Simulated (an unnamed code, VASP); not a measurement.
# Te2Mo: VASP beside the unnamed code, part 2 of 3

Wanted: the spread between two codes on one cell, functional and k mesh. The cell is taken from a series of runs on this material, whose earlier steps may have relaxed, scaled, displaced or heated it; both programs get it as it stands.

VASP 6.6.1 and the unnamed code.

So far: The starting structure; VASP: zone-centre phonons, PBEsol, pair 1.

## Step 3: unnamed code: zone-centre phonons, PBEsol, pair 1

Level of this step: the unnamed code beside VASP: Kohn-Sham DFT, plane waves, PBEsol (unnamed code).

The unnamed code runs on its PAW soft_1 files.

The same cell, functional and mesh now go to the unnamed code, which takes its cutoff from its data sets.

Input file input.yaml:

```yaml
crystal:
  lattice:
    - [3.4211565655, 0.0, 0.0]
    - [-1.7105782828, 3.0232739756, 0.0]
    - [0.0, 0.0, 31.0]
  atoms:
    - { symbol: Mo, position: [0.3344143741, 0.6688287483, 0.3225806452] }
    - { symbol: Te, position: [0.6661261463, 0.3322522926, 0.3811939711] }
    - { symbol: Te, position: [0.6661261463, 0.3322522926, 0.2639673192] }
  periodic: [true, true, false]
kpoints:
  mp_grid: { grid: [9, 9, 1] }
hamiltonian:
  xc: pbesol
  pseudopotentials: { kind: paw, paw: { folder: soft_1 }, xc_functional: pbe }
scf:
  occupations: { method: fixed }
output:
  eigenvalues: true
phonons:
  method: dfpt
```

On the command line:

```sh
> dft run input.yaml --threads 4 --pin off --max-ram 16384MiB --backend cpu --events-out ev --progress --plain --runs-dir out
```

Numbers of over 12 decimals in the logs are rounded to 6 here.

The program printed:

```text
Warning: crystal.symmetry: narrowed to the stabiliser of the run's FFT grids — unitary ops 4 → 2. A phonons.method: dfpt run fills in the rows of the dynamical matrix that it does not solve by its symmetry operations, which is exact only for operations that map its FFT grids onto themselves: filled in by any other, the frequencies could depend on the order in which like atoms are typed, or, by more than the grids' own error, on where the crystal sits among the grids' points. Excluded: 2 operations. The run can therefore solve more perturbations, solve them on more k-points, or both, and cost more. [rest of the remark cut]
Engine: dft, aarch64-unknown-linux-gnu
Pseudopotentials: kind: paw
Pseudopotential: Mo, paw, valence charge 14, recommended cutoff 420 eV (normal), soft_1/Mo.paw
Pseudopotential: Te, paw, valence charge 16, recommended cutoff 420 eV (normal), soft_1/Te.paw
Functional definition: PBEsol
  exchange = pbesol_x
  correlation = pbesol_c
Crystal: 3 atoms, lattice volume = 320.636 Å³
Basis set: ecut = 420 eV, 6217 PW (Γ), exchange–correlation on 48×48×432 points (8 copies of the dense FFT grid, shifted against one another)
Bands: 28, of which v1, the nominal top of the filled ones, is band 23 counted from 1 (22 counted from 0)
Symmetry: 4 space group operations
k-points: 25 of 81 (irreducible under 2 space group operations, time reversal used)
Non-local potential: Mo, projectors of the file, l = 0: 3, l = 1: 2, l = 2: 2, l = 3: 1
Non-local potential: Te, projectors of the file, l = 0: 2, l = 1: 2, l = 2: 2, l = 3: 1
PAW form: soft (Blöchl's): semilocal exchange-correlation on the pseudo side does not see the compensation charge
PAW frozen core: Mo, regenerated for the run's functional, and the local potential with it (the file was generated under x = pbe(κ = 0.804, μ = 0.219515), c = pbe(β = 0.066725))
PAW frozen core: Te, regenerated for the run's functional, and the local potential with it (the file was generated under x = pbe(κ = 0.804, μ = 0.219515), c = pbe(β = 0.066725))
PAW one-centre angular grid: Mo, 590 points (default); XC on 64 Gauss nodes
PAW one-centre angular grid: Te, 590 points (default); XC on 64 Gauss nodes
Initial density: superposition of atomic densities (neutral atoms: chi_scale 0, normalization atom)
Initial wavefunctions: pseudopotential atomic-orbital guess
Functional: x = pbesol(κ = 0.804, μ = 0.123457), c = pbesol(β = 0.046)
SCF iter   1: F=—  HF=-18702.214795 eV  |F-HF|=—  |Δ(HF+E_count)|=         —  Δρ=2.37e-2  dr2=2.46e0  ethr=3.10e-3  ⟨swp⟩=7.3  Hψ=3500  notcnv=0  defer=68
preconditioner: auto → Resta (q_TF=auto, 1.974 Å⁻¹)  ε∞=2.2  [insulator: Δε(μ)=1.352 eV  Ē_g=7.872 eV  n_scr=18 (ndim 8)  ℏωp=8.8 eV  f_vac=0.743  ε∞_Penn≈2.2  vacuum switching on, ρ_ref=4.5e-3 e/Å³]
SCF iter   2: F=—  HF=-18701.666008 eV  |F-HF|=—  |Δ(HF+E_count)|=   5.49e-1  Δρ=1.16e-2  dr2=1.61e0  ethr=3.10e-3  ⟨swp⟩=4.0  Hψ=1612  notcnv=0  defer=68
SCF iter   3: F=—  HF=-18701.570265 eV  |F-HF|=—  |Δ(HF+E_count)|=   9.57e-2  Δρ=1.04e-2  dr2=8.18e-1  ethr=3.10e-3  ⟨swp⟩=3.7  Hψ=1044  notcnv=0  defer=71
SCF iter   4: F=—  HF=-18701.476439 eV  |F-HF|=—  |Δ(HF+E_count)|=   9.38e-2  Δρ=4.37e-3  dr2=1.02e-1  ethr=1.78e-3  ⟨swp⟩=2.0  Hψ=986  notcnv=0  defer=69
SCF iter   5: F=—  HF=-18701.474742 eV  |F-HF|=—  |Δ(HF+E_count)|=   1.70e-3  Δρ=1.66e-3  dr2=1.42e-2  ethr=2.21e-4  ⟨swp⟩=3.6  Hψ=1463  notcnv=0  defer=75
SCF iter   6: F=—  HF=-18701.473019 eV  |F-HF|=—  |Δ(HF+E_count)|=   1.72e-3  Δρ=7.88e-4  dr2=3.36e-3  ethr=3.08e-5  ⟨swp⟩=3.0  Hψ=1068  notcnv=0  defer=75
SCF iter   7: F=—  HF=-18701.472587 eV  |F-HF|=—  |Δ(HF+E_count)|=   4.32e-4  Δρ=3.42e-4  dr2=5.63e-4  ethr=7.31e-6  ⟨swp⟩=2.8  Hψ=971  notcnv=0  defer=75
SCF iter   8: F=—  HF=-18701.472480 eV  |F-HF|=—  |Δ(HF+E_count)|=   1.06e-4  Δρ=2.71e-5  dr2=2.84e-6  ethr=1.22e-6  ⟨swp⟩=3.1  Hψ=1152  notcnv=0  defer=75
SCF iter   9: F=—  HF=-18701.472566 eV  |F-HF|=—  |Δ(HF+E_count)|=   8.53e-5  Δρ=4.96e-6  dr2=7.23e-8  ethr=6.17e-9  ⟨swp⟩=4.5  Hψ=1810  notcnv=0  defer=71
SCF iter  10: F=—  HF=-18701.472566 eV  |F-HF|=—  |Δ(HF+E_count)|=   1.36e-8  Δρ=3.81e-6  dr2=5.86e-8  ethr=1.57e-10  ⟨swp⟩=3.8  Hψ=1675  notcnv=0  defer=71
SCF iter  11: F=—  HF=-18701.472566 eV  |F-HF|=—  |Δ(HF+E_count)|=   1.61e-8  Δρ=9.24e-7  dr2=3.24e-9  ethr=1.27e-10  ⟨swp⟩=2.9  Hψ=1390  notcnv=0  defer=71
SCF iter  12: F=—  HF=-18701.472566 eV  |F-HF|=—  |Δ(HF+E_count)|=  3.42e-10  Δρ=2.29e-7  dr2=2.53e-10  ethr=7.04e-12  ⟨swp⟩=3.6  Hψ=1597  notcnv=0  defer=71
SCF iter  13: F=—  HF=-18701.472566 eV  |F-HF|=—  |Δ(HF+E_count)|=  2.18e-11  Δρ=8.13e-8  dr2=1.14e-10  ethr=1.00e-12  ⟨swp⟩=29.1  Hψ=7631  notcnv=0
SCF iter  14: F=-18701.472566 eV  HF=-18701.472566 eV  |F-HF|=2.18e-11  |Δ(HF+E_count)|=  4.37e-11  Δρ=1.68e-8  dr2=1.09e-12  ethr=1.00e-12  ⟨swp⟩=9.2  Hψ=3736  notcnv=0
SCF 1 converged in 14 iterations: F = -18701.472566 eV  dr2 = 1.09e-12
  greatest PAW one-centre occupation: 0.998 electrons in one spin orbital (limit 2), on the Mo atom at site 0 (counted from 0), in its partial waves of l = 0
DFPT response loops at Γ: preconditioner auto → none (the input reference at scf.mixing.eps_inf says where Resta's filter doesn't serve); β = 0.50; Broyden in place of MSR1
SCF converged after 14 iterations
Free energy (F): -18701.472566 eV
Harris-Foulkes:  -18701.472566 eV  (|F-HF|=2.18e-11)
Internal energy: -18701.472566 eV  (E = F + TS)
E sigma→0 (E₀):  -18701.472566 eV
Fermi energy:    -4.883119 eV
--- Per-component energies (eV) ---
  E_band       = -1361.170203
  E_kinetic    = 770.378234
  E_local      = -113235.605986  (includes V_loc(G=0)·N_el)
  E_nonlocal   = 289.455784
  E_hartree    = 56097.629534
  E_xc         = -418.990732
  E_vxc        = -424.020201  (∫ρ·V_xc dr)
  E_paw        = -12343.620707  (= ΣΔE_a)
  E_vpaw       = -956.637220  (= ΣTr[D̂ρ^β])
  E_aug_tail   = 0.000223  (compensation charges beyond the density's cutoff)
  E_ewald      = 50138.322161
  E_core_change = 0.958922  (= ΣΔE_core)
  E_smearing   = -0.000000  (= −TS)
  E_closure    = 0.000000  (closes the sum)
  Σ components = -18701.472566   (vs F -18701.472566, Δ=0.00e0)
--- Band table (eV; the first three rows and the last of 25) ---
  k-point 0: bands = [... 19 lower, -6.3640, -5.7190, -5.5859, -5.5670, -1.5739 (-1.5739°), -1.4233 (-1.4233°), -1.3226 (-1.3226°), -1.1016, ... 1 higher]
  k-point 1: bands = [... 19 lower, -6.2115, -5.8038, -5.6729, -5.5701, -2.2981, -2.2218, -1.4808 (-1.4808°), -1.2998, ... 1 higher]
  k-point 2: bands = [... 19 lower, -6.2780, -6.0333, -5.7978, -5.7455, -3.3292, -2.6059, -2.2270, -1.0891, ... 1 higher]
  k-point 24: bands = [... 19 lower, -7.8406, -7.1490, -6.1243, -5.3067, -3.5764, -2.8517, -2.8033, -1.1800, ... 1 higher]
  ° read free of the cell's end (the report's vacuum.weakly_bound_levels)
--- Phonons (Γ-DFPT): 9 representative perturbations + reference, on 25 of 81 k-points (Σ response iterations 37) ---
  ASR residual: 7.098e-5 → 0.000e0 eV/Å²; symmetrization residual: 4.477e-5 eV/Å²
  The last average, over the group as it would stand without the narrowing to the FFT grids, took up to 1.731e-5 eV/Å² of the zone centre's force constants
  ASR residual per site (eV/Å²): 7.10e-5 4.35e-5 4.67e-5
  Γ frequencies (cm⁻¹): 0.00 0.00 0.00 118.22 118.68 173.42 238.22 240.17 296.27
  non-analytic LO–TO correction: not included (Born effective charges unavailable; polar crystals: no LO–TO splitting at Γ)
```

Elapsed: 70 s, on 4 threads of Arm Neoverse V1, shared host; peak memory 1.2 GiB.

## Step 4: Differences

Known differences besides the potentials themselves: fixed occupations in the unnamed code, narrow Gaussian smearing in VASP; the unnamed code cuts the interaction across the vacuum, VASP repeats the sheet with a dipole correction (LDIPOL); the data sets hold 46 valence electrons in the unnamed code (on its PAW soft_1 files) and 26 in VASP; the cutoff is 420 eV in the unnamed code and 500 eV in VASP; the unnamed code makes its cores anew for this functional, VASP keeps those of its PBE data sets. Total energies have different zeros and are not compared.

The two programs side by side:

| quantity | unnamed code | VASP | difference |
| --- | --- | --- | --- |
| frequency 1 of the sorted lists (cm⁻¹) | 0.0 | -112.0 | +112.0 |

That frequency is where the two lists differ most. Here are all the zone-centre modes by rising frequency (cm⁻¹; imaginary ones negative). Three are rigid translations and should lie at zero:

| program | modes |
| --- | --- |
| unnamed code | 0.0, 0.0, 0.0, 118.2, 118.7, 173.4, 238.2, 240.2, 296.3 |
| VASP | -112.0, 0.0, 0.0, 118.3, 118.7, 174.0, 238.2, 240.2, 391.3 |

Not compared: the zone-centre modes one by one (VASP has an acoustic mode far from zero). Where the cell holds vacuum, a pressure given here is an average over it and none of the material.

## Step 5: unnamed code: zone-centre phonons, PBEsol, pair 2

Second derivatives magnify differences that forces hide, and they need a tight electronic threshold.

The cell is taken from a series of runs on this material, whose earlier steps may have relaxed, scaled, displaced or heated it; both programs get it as it stands.

input.yaml, the sections that differ from step 3:

```yaml
crystal:
  lattice:
    - [3.4909760873, 0.0, 0.0]
    - [-1.7454880436, 2.9628084962, 0.0]
    - [0.0, 0.0, 31.0]
  atoms:
    - { symbol: Mo, position: [0.3321974852, 0.6643949705, 0.3225806452] }
    - { symbol: Te, position: [0.6672345907, 0.3344691814, 0.381193912] }
    - { symbol: Te, position: [0.6672345907, 0.3344691814, 0.2639673784] }
  periodic: [true, true, false]
# kpoints, hamiltonian, scf, output, phonons: as in step 3
```

The program printed:

```text
[...]
Crystal: 3 atoms, lattice volume = 320.636 Å³
Basis set: ecut = 420 eV, 6243 PW (Γ), exchange–correlation on 48×48×432 points (8 copies of the dense FFT grid, shifted against one another)
Bands: 28, of which v1, the nominal top of the filled ones, is band 23 counted from 1 (22 counted from 0)
Symmetry: 4 space group operations
[...]
k-point 24: bands = [... 19 lower, -7.8285, -7.2556, -6.1823, -5.1997, -3.5474, -3.0537, -2.7411, -1.2385, ... 1 higher]
  ° read free of the cell's end (the report's vacuum.weakly_bound_levels)
[...]
ASR residual: 3.205e-4 → 0.000e0 eV/Å²; symmetrization residual: 4.619e-5 eV/Å²
[...]
ASR residual per site (eV/Å²): 1.50e-4 3.20e-4 2.99e-4
  Γ frequencies (cm⁻¹): 0.00 0.00 0.00 118.27 118.63 173.42 238.12 240.27 296.27
[...]
[key lines of the parts left out:]
SCF converged after 13 iterations
Free energy (F): -18701.472752 eV
Fermi energy:    -4.883683 eV
```

The job ended after 69 s (4 threads of Arm Neoverse V1, shared host; peak memory 1.2 GiB).

## Step 6: VASP: zone-centre phonons, PBEsol, pair 2

The same cell, functional and mesh now go to VASP, with its own data sets.

Input file INCAR:

```
SYSTEM = Te2Mo
PREC = Accurate
ENCUT = 500
EDIFF = 1E-08
NELM = 120
ISMEAR = 0
SIGMA = 0.01
LREAL = .FALSE.
ALGO = Normal
GGA = PS
NBANDS = 19
LASPH = .TRUE.
LORBIT = 11
LWAVE = .FALSE.
LCHARG = .FALSE.
ISIF = 2
LDIPOL = .TRUE.
IDIPOL = 3
DIPOL = 0.5 0.5 0.323
LVHAR = .TRUE.
IBRION = 8
GGA_COMPAT = .FALSE.
EFERMI = MIDGAP
NELMDL = -8
KPAR = 2
```

Input file POSCAR:

```
Te2Mo
1.0
    3.4909760873      0.0000000000      0.0000000000
   -1.7454880436      2.9628084962      0.0000000000
    0.0000000000      0.0000000000     31.0000000000
Mo Te
1 2
Direct
    0.3321974852      0.6643949705      0.3225806452
    0.6672345906      0.3344691814      0.3811939120
    0.6672345906      0.3344691814      0.2639673784
```

Input file KPOINTS:

```
Automatic mesh
0
Gamma
9 9 1
0 0 0
```

PAW data sets: Mo_sv and Te (PBE family, release 64).

On the command line:

```sh
> mpirun -np 2 vasp_std
```

The program printed:

```text
[banner, memory and clock lines left out]
running    2 mpi-ranks, on    1 nodes
[...]
[... a notice as in an earlier step ...]

 LDA part: xc-table for (Slater+PW92), standard interpolation
 POSCAR, INCAR and KPOINTS ok, starting setup
[...]
entering main loop
       N       E                     dE             d eps       ncg     rms          rms(c)
DAV:   1     0.129737698222E+03    0.12974E+03   -0.11966E+04  1350   0.967E+02
DAV:   2    -0.967211680403E+01   -0.13941E+03   -0.13701E+03  1329   0.191E+02
DAV:   3    -0.201593971904E+02   -0.10487E+02   -0.10419E+02  1376   0.468E+01
DAV:   4    -0.203624154383E+02   -0.20302E+00   -0.20246E+00  1341   0.670E+00
[...]
DAV:  28    -0.196011493543E+02   -0.14236E-06    0.23764E-09   814   0.864E-05    0.890E-05
DAV:  29    -0.196011494194E+02   -0.65061E-07    0.21768E-09   697   0.137E-04    0.694E-05
DAV:  30    -0.196011494258E+02   -0.64151E-08    0.29606E-09   636   0.365E-05
   1 F= -.19601149E+02 E0= -.19601149E+02  d E =0.000000E+00
[...]
RMM:  10    -0.360938518698E-01    0.11951E-06    0.11471E-07  1770   0.922E-05    0.224E-05
RMM:  11    -0.360938212944E-01    0.30575E-07    0.13643E-08  1801   0.303E-05    0.634E-06
RMM:  12    -0.360938129383E-01    0.83561E-08    0.28919E-08  1711   0.185E-05    0.254E-06
 first order change of Fermi-energy   0.93397E-02
 force on displaced ion       2 direction 2 :  -0.000  -7.008  -0.199
 Linear response progress:
  Degree of freedom:   6/  6
       N       E                     dE             d eps       ncg     rms          rms(c)
RMM:   1    -0.121628284797E+00   -0.12163E+00   -0.15467E-02  2456   0.171E+00
RMM:   2    -0.876906613833E-01    0.33938E-01   -0.14759E-02  1630   0.569E-01    0.337E-01
RMM:   3    -0.826713100527E-01    0.50194E-02   -0.21931E-02  1625   0.456E-01    0.245E-01
RMM:   4    -0.805969998569E-01    0.20743E-02   -0.14510E-03  1465   0.170E-01    0.117E-01
[...]
RMM:  24    -0.810037225559E-01   -0.41940E-07    0.31784E-08  1348   0.232E-05    0.556E-07
RMM:  25    -0.810037506920E-01   -0.28136E-07    0.11630E-08  1321   0.229E-05    0.600E-07
RMM:  26    -0.810037559450E-01   -0.52530E-08    0.25250E-08  1012   0.224E-05    0.250E-07
 first order change of Fermi-energy   0.94188E+00
 force on displaced ion       2 direction 3 :  -0.000  -0.197  -6.954
 Linear response finished
```

Hardware: 2 MPI ranks of AMD EPYC 7R43 (Zen 3), shared host.

OUTCAR, selected parts (step 6):

```text
  Total        0.3180164      1.3193925      0.1012063      0.0000000      0.0000000      0.0000000
  in kB        1.5890878      6.5928386      0.5057151      0.0000000      0.0000000      0.0000000
  external PRESSURE =       2.8958805 kB  Pullay stress =       0.0000000 kB

 POSITION                                       TOTAL-FORCE (eV/Angst)
 -----------------------------------------------------------------------------------
     -0.00000      1.96848     10.00000        -0.000000     -0.000656     -0.000000
      1.74549      0.99097     11.81701         0.000000      0.000328      0.030381
      1.74549      0.99097      8.18299         0.000000      0.000328     -0.030381
 -----------------------------------------------------------------------------------
    total drift:                                0.000000     -0.000303     -0.000003

[... 1 part as in an earlier step ...]

[... 1 further part left out ...]
```

## Step 7: Comparison

What differs besides the data sets and the points named for the pairs above, as far as they apply: the data sets hold 46 valence electrons in the unnamed code (on its PAW soft_1 files) and 26 in VASP. Total energies have different zeros and are not compared.

Compared:

| quantity | unnamed code | VASP | difference |
| --- | --- | --- | --- |
| frequency 1 of the sorted lists (cm⁻¹) | 0.0 | -112.0 | +112.0 |

That frequency is where the two lists differ most. Here are all the zone-centre modes by rising frequency (cm⁻¹; imaginary ones negative). Three are rigid translations and should lie at zero:

| program | modes |
| --- | --- |
| unnamed code | 0.0, 0.0, 0.0, 118.3, 118.6, 173.4, 238.1, 240.3, 296.3 |
| VASP | -112.0, -0.1, 0.0, 118.3, 118.7, 174.0, 238.1, 240.3, 391.3 |

Not compared: the zone-centre modes one by one (VASP has an acoustic mode far from zero). Where the cell holds vacuum, a pressure given here is an average over it and none of the material.

## Correction: the dipole correction in a response run

The input of VASP's phonon run in step 6 combines linear response (IBRION = 8) with the dipole correction (LDIPOL). VASP doesn't warn of that, but in this version the combination can spoil the modes that move atoms along the normal. The modes show it: a free slab can be moved in any direction at no cost, so three of them must be zero, yet only two lie within 10 cm⁻¹ of zero.

The rerun leaves the dipole correction out. Changes to INCAR:

```diff
-LDIPOL = .TRUE.
-IDIPOL = 3
-DIPOL = 0.5 0.5 0.323
-LVHAR = .TRUE.
-KPAR = 2
+KPAR = 8
```

KPAR shares the k points among the ranks. Before and after:

| run | LDIPOL |
| --- | --- |
| first run | on |
| rerun | off |
| finite displacements | on |

The modes in cm⁻¹, with imaginary ones negative and each column sorted, so that a row need not be the same vibration throughout:

| no. | first run | rerun | finite displacements | unnamed code, unchanged |
| --- | --- | --- | --- | --- |
| 1 | -112.0 | -0.1 | 0.0 | 0.0 |
| 2 | -0.1 | 0.0 | 0.0 | 0.0 |
| 3 | 0.0 | 0.0 | 0.0 | 0.0 |
| 4 | 118.3 | 118.3 | 118.3 | 118.3 |
| 5 | 118.7 | 118.7 | 118.6 | 118.6 |
| 6 | 174.0 | 174.0 | 174.1 | 173.4 |
| 7 | 238.1 | 238.1 | 238.1 | 238.1 |
| 8 | 240.3 | 240.3 | 240.3 | 240.3 |
| 9 | 391.3 | 297.2 | 297.3 | 296.3 |

Finite displacements (IBRION = 6) are an independent check, and do work with the dipole correction. Row by row, the rerun and that check differ by at most 0.1 cm⁻¹. The first run was on 2 MPI ranks of AMD EPYC 7R43 (Zen 3), shared host. The new runs used another build of VASP 6.6.1, on 8 MPI ranks of AMD EPYC (Zen 4) in a virtual machine, shared host.

Other runs of this study shared this setting, and were rerun too (modes are numbered from the lowest):

| run | quantity | first | rerun |
| --- | --- | --- | --- |
| PBEsol phonon run, first cell vector 3.421 Å | mode 1 (cm⁻¹) | -112.0 | 0.0 |
|  | mode 9 (cm⁻¹) | 391.3 | 297.2 |

Row by row, the first run and the rerun differ most at no. 1 (-112.0 against -0.1 cm⁻¹) and no. 9 (391.3 against 297.2 cm⁻¹). Row by row, the rerun and the unnamed code differ by at most 1.0 cm⁻¹. These values supersede the first ones. Other numbers and conclusions above still rest on the first settings, and may be off too.

(Continued in part 3 of 3.)

[Lines on the potential files, build, host, timing and source positions are cut from VASP's logs without a mark.]

[Logs are printed without paths, hosts, clocks, repeated set-up lines and the standing remarks that a program may print on its own settings, such as how far it seeks lower states.]

[Hosts, paths, dates, database ids (printed as entryN), source tags and the programs' standing remarks are cut or masked in the printed files.]

[VASP runs that did not converge can be left out without a line of their own.]
